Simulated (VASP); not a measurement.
# A VASP study of AgCl (Chlorargyrite) (SCAN): structure first, properties next, part 5 of 5

What structure does AgCl (Chlorargyrite) take at this level, and what are its properties? The start is a cell from a database of measured crystal structures.

VASP 6.6.1; SCAN; plane waves and PAW (Ag, Cl).

So far. Step 13 (Volume scan with SCAN, volume scale 1.06): The pressure falls from -1.99 to -2.79 GPa. The parabola predicted -2.74 GPa, +0.05 GPa off. Step 15 (Fit for SCAN): The fitted volume lies +0.74 % from the relaxed one. At a finite cutoff and mesh the minimum of the energy and the zero of the stress don't quite coincide, and the relaxation stops at a threshold. The relaxed cell has a = 5.516 Å (conventional setting).

The database entry behind the starting cell differs from later determinations by our own check (an axis about 1.4 % short against later determinations), so it need not match the best structure at ambient conditions.

## (16) Response to an electric field (SCAN)

This step: SCAN; plane waves and PAW (Ag, Cl) (VASP 6.6.1).

The response to a static field gives the electronic dielectric tensor and the Born charges. It needs tightly converged orbitals, hence the small EDIFF.

INCAR reads:

```
SYSTEM = AgCl
PREC = Accurate
ENCUT = 400
EDIFF = 1E-07
NELM = 100
ISMEAR = 0
SIGMA = 0.01
LREAL = .FALSE.
ALGO = Normal
METAGGA = SCAN
LASPH = .TRUE.
NBANDS = 15
LORBIT = 11
LWAVE = .FALSE.
LCHARG = .FALSE.
LCALCEPS = .TRUE.
LPEAD = .TRUE.
```

POSCAR reads:

```
AgCl
1.0
    0.0000000000      2.7578173435      2.7578173435
    2.7578173435      0.0000000000      2.7578173435
    2.7578173435      2.7578173435      0.0000000000
Ag Cl
1 1
Direct
    0.0000000000      0.0000000000      0.0000000000
    0.5000000000      0.5000000000      0.5000000000
```

KPOINTS reads:

```
Automatic mesh
0
Gamma
6 6 6
0 0 0
```

PAW data sets: Ag and Cl (PBE family, release 64).

Run with:

```
> mpirun -np 2 vasp_std
```

What it wrote:

```text
[banner, memory and clock lines left out]
running    2 mpi-ranks, on    1 nodes
 distrk:  each k-point on    2 cores,    1 groups
 distr:  one band on    1 cores,    2 groups

 POSCAR found type information on POSCAR AgCl
 POSCAR found :  2 types and       2 ions
 [... a notice as in an earlier step ...]

 LDA part: xc-table for (None), standard interpolation
 [... a notice as in an earlier step ...]

 POSCAR, INCAR and KPOINTS ok, starting setup
 FFT: planning ... GRIDC
 FFT: planning ... GRID_SOFT
 FFT: planning ... GRID
 WAVECAR not read
 entering main loop
       N       E                     dE             d eps       ncg     rms          rms(c)
DAV:   1     0.462230939064E+02    0.46223E+02   -0.74809E+03   536   0.826E+02
DAV:   2    -0.429126265424E+02   -0.89136E+02   -0.82482E+02   640   0.205E+02
DAV:   3    -0.457689116154E+02   -0.28563E+01   -0.28502E+01   680   0.387E+01
[... 9 lines left out ...]
DAV:  13    -0.404281530259E+02   -0.14741E-03   -0.10860E-04   560   0.134E-01    0.214E-02
DAV:  14    -0.404281169982E+02    0.36028E-04   -0.99804E-06   592   0.463E-02    0.467E-03
DAV:  15    -0.404281170922E+02   -0.94004E-07   -0.62837E-07   656   0.757E-03
|                                                                             |
|           W    W    AA    RRRRR   N    N  II  N    N   GGGG   !!!           |
|           W    W   A  A   R    R  NN   N  II  NN   N  G    G  !!!           |
|           W    W  A    A  R    R  N N  N  II  N N  N  G       !!!           |
|           W WW W  AAAAAA  RRRRR   N  N N  II  N  N N  G  GGG   !            |
|           WW  WW  A    A  R   R   N   NN  II  N   NN  G    G                |
|           W    W  A    A  R    R  N    N  II  N    N   GGGG   !!!           |
|                                                                             |
|     One or more components of EFIELD_PEAD are too large for comfort. In     |
|     all probability, you are too near to the onset of Zener tunneling.      |
|                                                                             |
|          e |E dot A_1| =  0.00000 > 1/10, E_g/N_1 =  0.02222                |
|          e |E dot A_2| =  0.02758 > 1/10, E_g/N_2 =  0.02222                |
|          e |E dot A_3| =  0.02758 > 1/10, E_g/N_3 =  0.02222                |
|                                                                             |
|     Possible SOLUTIONS:                                                     |
|      ) Choose a smaller electric field.                                     |
|      ) Use a less dense grid of k-points.                                   |
|                                                                             |

       N       E                     dE             d eps       ncg     rms          rms(c)
SDA:   1    -0.404281282616E+02   -0.40428E+02   -0.60402E-07  1088   0.151E-06   0.000E+00
DMP:   2    -0.404281309270E+02   -0.26654E-05   -0.85310E-07  1088   0.177E-06   0.947E-07
DMP:   3    -0.404281320770E+02   -0.11500E-05   -0.76371E-08  1088   0.102E-07   0.233E-07
DMP:   4    -0.404281319376E+02    0.13946E-06   -0.54677E-08  1088   0.194E-07  -0.151E-07
DMP:   5    -0.404281312056E+02    0.73200E-06   -0.16064E-08  1088   0.361E-08   0.107E-08
DMP:   6    -0.404281310022E+02    0.20335E-06   -0.69673E-09  1088   0.249E-08  -0.195E-08
DMP:   7    -0.404281312547E+02   -0.25250E-06   -0.53302E-09  1088   0.108E-08   0.656E-09
DMP:   8    -0.404281314347E+02   -0.18003E-06   -0.10537E-09  1088   0.213E-09   0.133E-09
DMP:   9    -0.404281313908E+02    0.43927E-07   -0.54107E-10  1088   0.138E-09  -0.759E-11
 final diagonalization occupied
 p_tot=( -0.193E+02 -0.193E+02 -0.193E+02 )
       N       E                     dE             d eps       ncg     rms          rms(c)
 p_tot=( -0.193E+02 -0.193E+02 -0.193E+02 )
dp_tot=(  0.000E+00  0.000E+00  0.000E+00 )  diag[e(oo)]=(  1.00000    ---      ---   )
SDA:   1    -0.404281313910E+02    0.43769E-07   -0.31211E-04  1088   0.780E-04   0.000E+00
 p_tot=( -0.193E+02 -0.193E+02 -0.193E+02 )
dp_tot=(  0.312E-02  0.855E-06  0.855E-06 )  diag[e(oo)]=(  2.34633    ---      ---   )
DMP:   2    -0.404281552684E+02   -0.23877E-04   -0.18918E-04  1088   0.253E-04   0.422E-04
 p_tot=( -0.193E+02 -0.193E+02 -0.193E+02 )
dp_tot=(  0.643E-02  0.178E-05  0.178E-05 )  diag[e(oo)]=(  3.77468    ---      ---   )
DMP:   3    -0.404281669616E+02   -0.11693E-04   -0.50823E-05  1088   0.694E-05   0.111E-04
 p_tot=( -0.193E+02 -0.193E+02 -0.193E+02 )
dp_tot=(  0.842E-02  0.238E-05  0.238E-05 )  diag[e(oo)]=(  4.63331    ---      ---   )
DMP:   4    -0.404281695083E+02   -0.25468E-05   -0.25400E-05  1088   0.632E-05   0.515E-07
 p_tot=( -0.193E+02 -0.193E+02 -0.193E+02 )
dp_tot=(  0.902E-02  0.261E-05  0.261E-05 )  diag[e(oo)]=(  4.89205    ---      ---   )
DMP:   5    -0.404281710853E+02   -0.15770E-05   -0.18072E-05  1088   0.360E-05   0.177E-05
 p_tot=( -0.193E+02 -0.193E+02 -0.193E+02 )
dp_tot=(  0.886E-02  0.262E-05  0.262E-05 )  diag[e(oo)]=(  4.82168    ---      ---   )
DMP:   6    -0.404281721488E+02   -0.10635E-05   -0.70352E-06  1088   0.125E-05   0.978E-06
 p_tot=( -0.193E+02 -0.193E+02 -0.193E+02 )
dp_tot=(  0.855E-02  0.256E-05  0.256E-05 )  diag[e(oo)]=(  4.68650    ---      ---   )
DMP:   7    -0.404281724839E+02   -0.33508E-06   -0.25885E-06  1088   0.682E-06  -0.667E-07
 p_tot=( -0.193E+02 -0.193E+02 -0.193E+02 )
dp_tot=(  0.837E-02  0.250E-05  0.250E-05 )  diag[e(oo)]=(  4.61189    ---      ---   )
DMP:   8    -0.404281726044E+02   -0.12055E-06   -0.16805E-06  1088   0.442E-06  -0.429E-07
 p_tot=( -0.193E+02 -0.193E+02 -0.193E+02 )
dp_tot=(  0.835E-02  0.248E-05  0.248E-05 )  diag[e(oo)]=(  4.60328    ---      ---   )
DMP:   9    -0.404281726823E+02   -0.77854E-07   -0.95671E-07  1088   0.218E-06   0.415E-07
 final diagonalization full
 p_tot=( -0.193E+02 -0.193E+02 -0.193E+02 )
[...]
|           W    W   A  A   R    R  NN   N  II  NN   N  G    G  !!!           |
|           W    W  A    A  R    R  N N  N  II  N N  N  G       !!!           |
|           W WW W  AAAAAA  RRRRR   N  N N  II  N  N N  G  GGG   !            |
|           WW  WW  A    A  R   R   N   NN  II  N   NN  G    G                |
|           W    W  A    A  R    R  N    N  II  N    N   GGGG   !!!           |
|                                                                             |
|     One or more components of EFIELD_PEAD are too large for comfort. In     |
|     all probability, you are too near to the onset of Zener tunneling.      |
|                                                                             |
|          e |E dot A_1| =  0.02758 > 1/10, E_g/N_1 =  0.02222                |
|          e |E dot A_2| =  0.00000 > 1/10, E_g/N_2 =  0.02222                |
|          e |E dot A_3| =  0.02758 > 1/10, E_g/N_3 =  0.02222                |
|                                                                             |
|     Possible SOLUTIONS:                                                     |
|      ) Choose a smaller electric field.                                     |
|      ) Use a less dense grid of k-points.                                   |
|                                                                             |

       N       E                     dE             d eps       ncg     rms          rms(c)
SDA:   1    -0.404281311889E+02    0.41416E-04   -0.70366E-07  1088   0.176E-06   0.000E+00
DMP:   2    -0.404281312809E+02   -0.92000E-07   -0.34317E-07  1088   0.572E-07   0.748E-07
 final diagonalization occupied
 p_tot=( -0.193E+02 -0.193E+02 -0.193E+02 )
       N       E                     dE             d eps       ncg     rms          rms(c)
 p_tot=( -0.193E+02 -0.193E+02 -0.193E+02 )
dp_tot=(  0.000E+00  0.000E+00  0.000E+00 )  diag[e(oo)]=(    ---    1.00000    ---   )
SDA:   1    -0.404281313025E+02   -0.11359E-06   -0.31218E-04  1088   0.780E-04   0.000E+00
 p_tot=( -0.193E+02 -0.193E+02 -0.193E+02 )
dp_tot=(  0.187E-05  0.312E-02  0.167E-05 )  diag[e(oo)]=(    ---    2.34636    ---   )
DMP:   2    -0.404281552670E+02   -0.23965E-04   -0.18922E-04  1088   0.254E-04   0.423E-04
 p_tot=( -0.193E+02 -0.193E+02 -0.193E+02 )
dp_tot=(  0.385E-05  0.643E-02  0.355E-05 )  diag[e(oo)]=(    ---    3.77475    ---   )
DMP:   3    -0.404281669605E+02   -0.11694E-04   -0.50829E-05  1088   0.694E-05   0.111E-04
 p_tot=( -0.193E+02 -0.193E+02 -0.193E+02 )
dp_tot=(  0.454E-05  0.842E-02  0.432E-05 )  diag[e(oo)]=(    ---    4.63339    ---   )
DMP:   4    -0.404281695058E+02   -0.25453E-05   -0.25402E-05  1088   0.632E-05   0.504E-07
 p_tot=( -0.193E+02 -0.193E+02 -0.193E+02 )
dp_tot=(  0.405E-05  0.902E-02  0.409E-05 )  diag[e(oo)]=(    ---    4.89213    ---   )
DMP:   5    -0.404281710839E+02   -0.15781E-05   -0.18073E-05  1088   0.360E-05   0.177E-05
 p_tot=( -0.193E+02 -0.193E+02 -0.193E+02 )
dp_tot=(  0.321E-05  0.886E-02  0.354E-05 )  diag[e(oo)]=(    ---    4.82175    ---   )
DMP:   6    -0.404281721486E+02   -0.10647E-05   -0.70363E-06  1088   0.125E-05   0.978E-06
 p_tot=( -0.193E+02 -0.193E+02 -0.193E+02 )
dp_tot=(  0.265E-05  0.855E-02  0.318E-05 )  diag[e(oo)]=(    ---    4.68657    ---   )
DMP:   7    -0.404281724832E+02   -0.33459E-06   -0.25894E-06  1088   0.682E-06  -0.667E-07
 p_tot=( -0.193E+02 -0.193E+02 -0.193E+02 )
dp_tot=(  0.251E-05  0.837E-02  0.313E-05 )  diag[e(oo)]=(    ---    4.61196    ---   )
DMP:   8    -0.404281726030E+02   -0.11982E-06   -0.16810E-06  1088   0.442E-06  -0.428E-07
 p_tot=( -0.193E+02 -0.193E+02 -0.193E+02 )
dp_tot=(  0.265E-05  0.835E-02  0.326E-05 )  diag[e(oo)]=(    ---    4.60334    ---   )
DMP:   9    -0.404281726819E+02   -0.78863E-07   -0.95693E-07  1088   0.218E-06   0.415E-07
 final diagonalization full
 p_tot=( -0.193E+02 -0.193E+02 -0.193E+02 )
dp_tot=(  0.285E-05  0.839E-02  0.340E-05 )  diag[e(oo)]=(    ---    4.61991    ---   )
|                                                                             |
|           W    W    AA    RRRRR   N    N  II  N    N   GGGG   !!!           |
|           W    W   A  A   R    R  NN   N  II  NN   N  G    G  !!!           |
|           W    W  A    A  R    R  N N  N  II  N N  N  G       !!!           |
|           W WW W  AAAAAA  RRRRR   N  N N  II  N  N N  G  GGG   !            |
|           WW  WW  A    A  R   R   N   NN  II  N   NN  G    G                |
|           W    W  A    A  R    R  N    N  II  N    N   GGGG   !!!           |
|                                                                             |
|     One or more components of EFIELD_PEAD are too large for comfort. In     |
|     all probability, you are too near to the onset of Zener tunneling.      |
|                                                                             |
|          e |E dot A_1| =  0.02758 > 1/10, E_g/N_1 =  0.02222                |
|          e |E dot A_2| =  0.02758 > 1/10, E_g/N_2 =  0.02222                |
|          e |E dot A_3| =  0.00000 > 1/10, E_g/N_3 =  0.02222                |
|                                                                             |
|     Possible SOLUTIONS:                                                     |
|      ) Choose a smaller electric field.                                     |
|      ) Use a less dense grid of k-points.                                   |
|                                                                             |

       N       E                     dE             d eps       ncg     rms          rms(c)
SDA:   1    -0.404281311969E+02    0.41406E-04   -0.70122E-07  1088   0.175E-06   0.000E+00
DMP:   2    -0.404281312653E+02   -0.68462E-07   -0.35130E-07  1088   0.588E-07   0.759E-07
 final diagonalization occupied
 p_tot=( -0.193E+02 -0.193E+02 -0.193E+02 )
       N       E                     dE             d eps       ncg     rms          rms(c)
 p_tot=( -0.193E+02 -0.193E+02 -0.193E+02 )
dp_tot=(  0.000E+00  0.000E+00  0.000E+00 )  diag[e(oo)]=(    ---      ---    1.00000 )
SDA:   1    -0.404281312965E+02   -0.99642E-07   -0.31211E-04  1088   0.780E-04   0.000E+00
 p_tot=( -0.193E+02 -0.193E+02 -0.193E+02 )
dp_tot=(  0.149E-05  0.169E-05  0.312E-02 )  diag[e(oo)]=(    ---      ---    2.34621 )
DMP:   2    -0.404281552633E+02   -0.23967E-04   -0.18917E-04  1088   0.253E-04   0.422E-04
 p_tot=( -0.193E+02 -0.193E+02 -0.193E+02 )
dp_tot=(  0.310E-05  0.343E-05  0.643E-02 )  diag[e(oo)]=(    ---      ---    3.77442 )
DMP:   3    -0.404281669602E+02   -0.11697E-04   -0.50815E-05  1088   0.694E-05   0.111E-04
 p_tot=( -0.193E+02 -0.193E+02 -0.193E+02 )
dp_tot=(  0.366E-05  0.392E-05  0.842E-02 )  diag[e(oo)]=(    ---      ---    4.63296 )
DMP:   4    -0.404281695055E+02   -0.25453E-05   -0.25396E-05  1088   0.632E-05   0.498E-07
 p_tot=( -0.193E+02 -0.193E+02 -0.193E+02 )
dp_tot=(  0.332E-05  0.333E-05  0.902E-02 )  diag[e(oo)]=(    ---      ---    4.89166 )
DMP:   5    -0.404281710816E+02   -0.15761E-05   -0.18071E-05  1088   0.360E-05   0.177E-05
 p_tot=( -0.193E+02 -0.193E+02 -0.193E+02 )
dp_tot=(  0.275E-05  0.247E-05  0.886E-02 )  diag[e(oo)]=(    ---      ---    4.82129 )
DMP:   6    -0.404281721466E+02   -0.10650E-05   -0.70353E-06  1088   0.125E-05   0.978E-06
 p_tot=( -0.193E+02 -0.193E+02 -0.193E+02 )
dp_tot=(  0.240E-05  0.191E-05  0.855E-02 )  diag[e(oo)]=(    ---      ---    4.68611 )
DMP:   7    -0.404281724827E+02   -0.33601E-06   -0.25887E-06  1088   0.682E-06  -0.667E-07
 p_tot=( -0.193E+02 -0.193E+02 -0.193E+02 )
dp_tot=(  0.237E-05  0.179E-05  0.837E-02 )  diag[e(oo)]=(    ---      ---    4.61151 )
DMP:   8    -0.404281726029E+02   -0.12026E-06   -0.16805E-06  1088   0.442E-06  -0.428E-07
 p_tot=( -0.193E+02 -0.193E+02 -0.193E+02 )
dp_tot=(  0.251E-05  0.194E-05  0.835E-02 )  diag[e(oo)]=(    ---      ---    4.60290 )
DMP:   9    -0.404281726812E+02   -0.78315E-07   -0.95652E-07  1088   0.218E-06   0.414E-07
 final diagonalization full
 p_tot=( -0.193E+02 -0.193E+02 -0.193E+02 )
dp_tot=(  0.266E-05  0.215E-05  0.839E-02 )  diag[e(oo)]=(    ---      ---    4.61947 )
   1 F= -.40428173E+02 E0= -.40428173E+02  d E =-.389072E-15
```

Wall time 5.8 min (2 MPI ranks of Intel Xeon 6975P-C (Granite Rapids), shared host); peak memory 0.4 GiB.

From OUTCAR (step 16):

```text
   k-points           NKPTS =     16   k-points in BZ     NKDIM =     16   number of bands    NBANDS=     16

   NELECT =      18.0000    total number of electrons

            Ionic dipole moment: p[ion]=(   -19.30472   -19.30472   -19.30472 ) |e| Angst

 Total electronic dipole moment: p[elc]=(     0.00000     0.00000     0.00839 ) |e| Angst

 MACROSCOPIC STATIC DIELECTRIC TENSOR (including local field effects)
 ------------------------------------------------------
           4.619742     0.000000    -0.000000
           0.000000     4.619742    -0.000000
           0.000000     0.000000     4.619742
 ------------------------------------------------------

 PIEZOELECTRIC TENSOR (including local field effects) (C/m^2)
          XX          YY          ZZ          XY          YZ          ZX
  --------------------------------------------------------------------------------
  x     0.00000     0.00000     0.00000     0.00000     0.00000     0.00000
  y     0.00000     0.00000     0.00000     0.00000     0.00000     0.00000
  z     0.00000     0.00000     0.00000     0.00000     0.00000     0.00000

 BORN EFFECTIVE CHARGES (including local field effects) (in |e|, cummulative output)
 ---------------------------------------------------------------------------------
 ion    1
    1     1.53394     0.00000     0.00000
    2     0.00000     1.53394    -0.00000
    3     0.00000     0.00000     1.53394
 ion    2
    1    -1.53394     0.00000     0.00000
    2    -0.00000    -1.53394     0.00000
    3    -0.00000    -0.00000    -1.53394

  Total       -0.0024994     -0.0024994     -0.0024994     -0.0000000     -0.0000000      0.0000000
  in kB       -0.0954580     -0.0954580     -0.0954580     -0.0000000     -0.0000000      0.0000000
  external PRESSURE =      -0.0954580 kB  Pullay stress =       0.0000000 kB

 POSITION                                       TOTAL-FORCE (eV/Angst)
 -----------------------------------------------------------------------------------
      0.00000      0.00000      0.00000         0.000000      0.000000      0.000000
      2.75782      2.75782      2.75782         0.000000      0.000000     -0.000000
 -----------------------------------------------------------------------------------
    total drift:                                0.000000      0.000000      0.000000

[... 6 parts as in an earlier step ...]

[... 4 further parts left out ...]
```

Energies printed during the response cycles are not total energies of the cell. The log warns that the applied field is near the limit of Zener tunnelling for this mesh, so the response is less certain.

Numbers from this step:

* bands: 16
* irreducible k-points: 16

Electronic dielectric tensor with local fields:

```
4.62 0.00 0.00
0.00 4.62 0.00
0.00 0.00 4.62
```

Born effective charge (e), principal values of the symmetric part by kind of site:

```
atom  atoms with these values    low  middle   high   mean
 Ag1                        1   1.53    1.53   1.53   1.53
 Cl2                        1  -1.53   -1.53  -1.53  -1.53
```

In full for Cl2:

```
-1.53  0.00  0.00
 0.00 -1.53  0.00
 0.00  0.00 -1.53
```

The Born charges sum to zero; the printed set may have that rule imposed, so this is no test. The mean Born charge of Cl, -1.53 e, exceeds its nominal -1, the mark of charge that flows along bonds as atoms move.

## (17) Outcome

```
relaxed volume                                             : 20.97 Å³/atom
relaxed conventional cell a, b, c                          : 5.516, 5.516, 5.516 Å
space group after relaxing, within 0.02 Å                  : Fm-3m (No. 225)
band gap                                                   : 1.33 eV, indirect (least direct gap of that run 3.50 eV)
gap among the points of the DOS mesh alone, an upper bound : 1.33 eV
bulk modulus from the fit                                  : 53.4 GPa
volume from the fit                                        : 21.1 Å³/atom
electronic dielectric constant, mean                       : 4.62
```

**Reading.** With SCAN, AgCl (Chlorargyrite) relaxes to 20.97 Å³/atom in space group Fm-3m (held by the symmetry of the run), has an indirect gap of 1.33 eV and has a bulk modulus of 53.4 GPa. Against the listed cell the volume lies +2.5 %. Band structure (SCAN): The path shows an indirect gap of 1.33 eV (valence top at L, conduction bottom at Γ). The least direct gap is 3.50 eV. Response to an electric field (SCAN): The electronic dielectric tensor with local fields is isotropic, 4.62. Response to an electric field (SCAN): Mean Born effective charge: Ag1 1.53, Cl2 -1.53 e. Semilocal functionals usually underestimate gaps. Spin-orbit coupling is left out; it would split some degenerate bands. No search among competing phases was made, and a listed structure need not be the one stable at ambient conditions. All values are for a static lattice at zero temperature.

## Rerun: the field's strength, and how tightly its response was converged

The log of the dielectric run in step 16 has this warning:

```text
|     One or more components of EFIELD_PEAD are too large for comfort. In     |
|     all probability, you are too near to the onset of Zener tunneling.      |
|          e |E dot A_1| =  0.00000 > 1/10, E_g/N_1 =  0.02222                |
|          e |E dot A_2| =  0.02758 > 1/10, E_g/N_2 =  0.02222                |
|          e |E dot A_3| =  0.02758 > 1/10, E_g/N_3 =  0.02222                |
|     Possible SOLUTIONS:                                                     |
|      ) Choose a smaller electric field.                                     |
|      ) Use a less dense grid of k-points.                                   |
```

A finite field only has a stable state while its potential drop over the cells that the k mesh samples stays well below the gap. This field is past VASP's margin for that.

The rerun applies a weaker field. A weak field changes the energy so little that EDIFF has to be far tighter too. Changes to INCAR:

```diff
-EDIFF = 1E-07
+EDIFF = 1E-11
-NELM = 100
+NELM = 500
+EFIELD_PEAD = 0.002 0.002 0.002
```

Before and after:

| run | field (eV/Å) | ε∞ xx | Born charge xx of the first Ag (e) | Born charge xx of the first Cl (e) | wall time |
| --- | --- | --- | --- | --- | --- |
| first run | 0.01 | 4.620 | 1.534 | -1.534 | 5.8 min |
| tighter thresholds | 0.01 | 4.596 | 1.412 | -1.412 | 21 min |
| test | 0.004 | 4.595 | 1.412 | -1.412 | 22 min |
| rerun | 0.002 | 4.595 | 1.412 | -1.412 | 18 min |

The last step of the series changes these results by at most 0.001 in ε∞ and 0.001 e, which is about how well the rerun is converged in this setting. The warning on the field is gone from the rerun's log. The first run was on 2 MPI ranks of Intel Xeon 6975P-C (Granite Rapids), shared host. The new runs used another build of VASP 6.6.1, on 2 MPI ranks of AMD EPYC (Zen 3) in a virtual machine, shared host.

The Born charge xx of the first Ag goes from 1.534 to 1.412 e (-7.9 %) and the Born charge xx of the first Cl goes from -1.534 to -1.412 e (-7.9 %). The second row already has most of that change, so it comes mainly from how the first run was converged. The new values replace the first ones. The other numbers above are still those of the first settings.

[Lines on the potential files, build, host, timing and source positions are cut from VASP's logs without a mark.]

[Logs are printed without paths, hosts, clocks, repeated set-up lines and the standing remarks that a program may print on its own settings, such as how far it seeks lower states.]

[Hosts, paths, dates, database ids (printed as entryN), source tags and the programs' standing remarks are cut or masked in the printed files.]
